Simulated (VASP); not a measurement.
**Au under biaxial strain in the (001) plane**

How do stress and energy of Au follow biaxial strain in the (001) plane?

Calculated with VASP 6.6.1; PBEsol; plane waves and PAW (Au), in the first sound run; inputs show where later runs differ.

This is a report of a sequence of runs, with most program output left out.

### 1. Set-up

Symmetry: Fm-3m, No. 225, cubic system. The conventional cell has a = 4.080 Å, b = 4.080 Å, c = 4.080 Å, α = 90.00°, β = 90.00°, γ = 90.00°. Nearest to Au lie 12 Au at 2.88 Å.

Coordinates:

```xyz
1
Lattice="0.0000 2.0400 2.0400 2.0400 0.0000 2.0400 2.0400 2.0400 0.0000" Properties=species:S:1:pos:R:3 pbc="T T T"
Au    0.0000    0.0000    0.0000
```

### 2. Relax the crystal, PBEsol

The series starts from the cell that this level prefers, so that zero strain is near zero stress.

Level: PBEsol; plane waves and PAW (Au).

INCAR reads:

```
SYSTEM = Au
PREC = Accurate
ENCUT = 450
EDIFF = 1E-07
NELM = 120
ISMEAR = 1
SIGMA = 0.15
LREAL = .FALSE.
ALGO = Normal
GGA = PS
NBANDS = 11
LASPH = .TRUE.
LORBIT = 11
LWAVE = .FALSE.
LCHARG = .FALSE.
KPAR = 8
IBRION = 2
NSW = 40
ISIF = 3
EDIFFG = -0.005
POTIM = 0.4
```

POSCAR reads:

```
Au
1.0
    0.0000000000      2.0400000000      2.0400000000
    2.0400000000      0.0000000000      2.0400000000
    2.0400000000      2.0400000000      0.0000000000
Au
1
Direct
    0.0000000000      0.0000000000      0.0000000000
```

KPOINTS reads:

```
Automatic mesh
0
Gamma
25 25 25
0 0 0
```

The projector-augmented-wave data sets are Au (PBE family, release 64).

Run with:

```console
mpirun -np 8 vasp_std
```

Elapsed: 20 s, on 8 MPI ranks of AMD EPYC 7R43, shared host; peak memory 1.2 GiB.

Numbers from this step:

| Item | Value |
| --- | --- |
| energy(sigma→0) of the program | -3.9223 eV |
| stress, compression positive | xx, yy, zz 0.00, 0.00, 0.00 GPa |
| volume | 16.992 Å³ |
| ionic steps | 3 |

### 3. Strain along the normal, PBEsol

One member in full: the plane is strained by 2 %, and the strain along the normal is moved by secant steps until the normal stress is under 0.012 GPa or five steps are spent; the atoms relax at each step.

This step took 4 runs, each at a new trial strain with the atoms of the one before; the last is shown.

Level: PBEsol; plane waves and PAW (Au).

Edit INCAR of step 2 so:

```diff
@@ -15,7 +15,7 @@
 LCHARG = .FALSE.
-KPAR = 8
-IBRION = 2
-NSW = 40
-ISIF = 3
-EDIFFG = -0.005
-POTIM = 0.4
+KPAR = 2
+IBRION = 1
+NSW = 25
+ISIF = 2
+EDIFFG = -0.004
+POTIM = 0.3
```

POSCAR reads:

```
Au
1.0
    0.0000000000      2.0813322520      1.9665138600
    2.0813322520      0.0000000000      1.9665138600
    2.0813322520      2.0813322520      0.0000000000
Au
1
Direct
    0.0000000000      0.0000000000      0.0000000000
```

KPOINTS is that of step 2.

Run with:

```console
mpirun -np 2 vasp_std
```

It took 66 s on 2 MPI ranks; peak memory 0.48 GiB; 2.2 min of CPU time.

This run gave:

```
energy(sigma→0) of the program : -3.9221 eV
stress, compression positive   : xx, yy, zz -0.58, -0.58, 0.00 GPa
ionic steps                    : 1
```

### 4. All members

The other members went through these steps as far as the tables show, with the same cutoff and, step by step, the same mesh; 28 runs are not shown. The session took 1.1 core hours (wall time by ranks) on a shared machine.

```tsv
in-plane strain (%)	strain along the normal (%)	in-plane stress, tension positive (GPa)	energy above the unstrained row, extrapolated to no smearing (meV/atom)
-2.000	3.500	-1.913	2.346
-1.500	2.702	-1.123	0.761
-1.000	1.892	-0.438	0.014
-0.500	1.008	-0.022	-0.096
0	0.000	-0.007	0.000
0.500	-1.020	-0.088	-0.126
1.000	-1.951	0.024	-0.315
1.500	-2.805	?	?
2.000	-3.627	0.578	0.169
```

### 5. A fit to the known rows

A least-squares parabola through the 8 rows shown, with e the strain in %: stress = − 0.1613 e² + 0.5113 e − 0.02055 (GPa), r.m.s. residual 0.23 GPa.

At e = 1.5 this predicts 0.383 GPa.

### 6. Checking the prediction

The calculation gives 0.293 GPa, so the prediction is 0.090 GPa too high, within twice the residual of the fit.

A cubic through all rows gives a slope of stress over strain of 11 GPa at zero strain, with a standard error of 6 GPa, and the curvature of the energy gives -13 GPa for the same modulus. The stress scatters too much for these rows to fix the modulus or the ratio of the strains; the cause was not tested.

### 7. What came out

```
error of the predicted stress : 0.090 GPa
biaxial modulus               : not fixed by these rows
```

**Reading.** These are static values: temperature and zero-point motion are left out. In a metal the slopes also depend on mesh and smearing, which were held through the series.

### A fault in the set-up: too coarse a k mesh for gold's stiffness

The series has a 25×25×25 mesh. That is ample for the volume, but this strain is nearly a pure shear, against which gold is soft. The stresses are then so small that the error of sampling the Fermi surface, which changes as the strain moves states across it, is as large as they are.

The reruns have denser meshes. Each takes two single points, with the unstrained crystal stretched and compressed by 1 % along the normal alone. Their stresses along and across it give the cubic crystal's bulk modulus B and its shear modulus G for that direction, and the biaxial modulus is 18BG/(3B + 4G). Changes from the first run's INCAR to the rerun's:

```diff
-IBRION = 1
-NSW = 25
-EDIFFG = -0.004
-POTIM = 0.3
```

The rerun's KPOINTS:

```
Automatic mesh
0
Gamma
62 62 62
0 0 0
```

Started by `mpirun -np 4 vasp_std`, the last run ends with:

```text
DAV:  10    -0.392301249388E+01   -0.33083E-05   -0.11700E-06474148   0.849E-03    0.124E-03
DAV:  11    -0.392301259615E+01   -0.10227E-06   -0.65996E-08320776   0.211E-03    0.415E-04
DAV:  12    -0.392301258352E+01    0.12632E-07   -0.40163E-09249000   0.561E-04
   1 F= -.39230126E+01 E0= -.39230080E+01  d E =-.139000E-04
```

The runs side by side (the first runs are the series' rows at ±1 %):

| run | k mesh | biaxial modulus (GPa) | ratio of the strains | wall time |
| --- | --- | --- | --- | --- |
| first runs | 25×25×25 | 23 | -1.92 | 2.3 min on 2 ranks, 2 runs |
| the same again | 25×25×25 | 23 | -1.92 | 72 s on 2 ranks, 2 runs |
| test | 32×32×32 | 115 | -1.56 | 95 s on 2 ranks, 2 runs |
| test | 38×38×38 | 77 | -1.71 | 4.4 min on 2 ranks, 2 runs |
| test | 44×44×44 | 67 | -1.75 | 7.2 min on 2 ranks, 2 runs |
| test | 50×50×50 | 58 | -1.78 | 4.6 min on 4 ranks, 2 runs |
| test | 56×56×56 | 65 | -1.75 | 10 min on 4 ranks, 2 runs |
| rerun | 62×62×62 | 70 | -1.73 | 13 min on 4 ranks, 2 runs |

The series hasn't fully settled: over its last three rows the biaxial modulus still varies by 12 GPa, so the rerun is uncertain by about that much. The first runs were on 2 MPI ranks of AMD EPYC 7R43 (Zen 3), shared host. The later ones used another build of VASP 6.6.1, on AMD EPYC (Zen 3 and Zen 4) in virtual machines on shared hosts, so their times compare only roughly.

The biaxial modulus goes from 23 to 70 GPa and the ratio of the strains goes from -1.92 to -1.73 (-9.7 %). The stresses and energies of the first series, and any modulus or ratio taken from them, are spoilt by the mesh and aren't gold's.

Each row was also run again on the 62×62×62 mesh, with its free strain moved until the stress in that direction was at most 0.003 GPa (18 single points, 6.2 core hours). Stresses are along the imposed strain, tension positive, and energies are above the row of zero strain:

| imposed strain (%) | free strain, first (%) | again | stress, first (GPa) | again | energy, first (meV/atom) | again |
| --- | --- | --- | --- | --- | --- | --- |
| -2.00 | 3.50 | 3.43 | -1.91 | -2.06 | 2.35 | 3.92 |
| -1.50 | 2.70 | 2.58 | -1.12 | -1.43 | 0.76 | 2.03 |
| -1.00 | 1.89 | 1.74 | -0.44 | -0.86 | 0.01 | 0.81 |
| -0.50 | 1.01 | 0.89 | -0.02 | -0.38 | -0.10 | 0.18 |
| 0.00 | 0.00 | 0.02 | -0.01 | -0.01 | 0.00 | 0.00 |
| 0.50 | -1.02 | -0.84 | -0.09 | 0.33 | -0.13 | 0.16 |
| 1.00 | -1.95 | -1.71 | 0.02 | 0.60 | -0.31 | 0.65 |
| 1.50 | -2.80 | -2.59 | 0.29 | 0.81 | -0.24 | 1.39 |
| 2.00 | -3.63 | -3.45 | 0.58 | 0.98 | 0.17 | 2.30 |

[Lines on the potential files, build, host, timing and source positions are cut from VASP's logs without a mark.]

[Logs are printed without paths, hosts, clocks, repeated set-up lines and the standing remarks that a program may print on its own settings, such as how far it seeks lower states.]

[Hosts, paths, dates, database ids (printed as entryN), source tags and the programs' standing remarks are cut or masked in the printed files.]

[In band tables of VASP the shares of atoms and orbitals are scaled to a sum of 1 inside the atoms' spheres.]
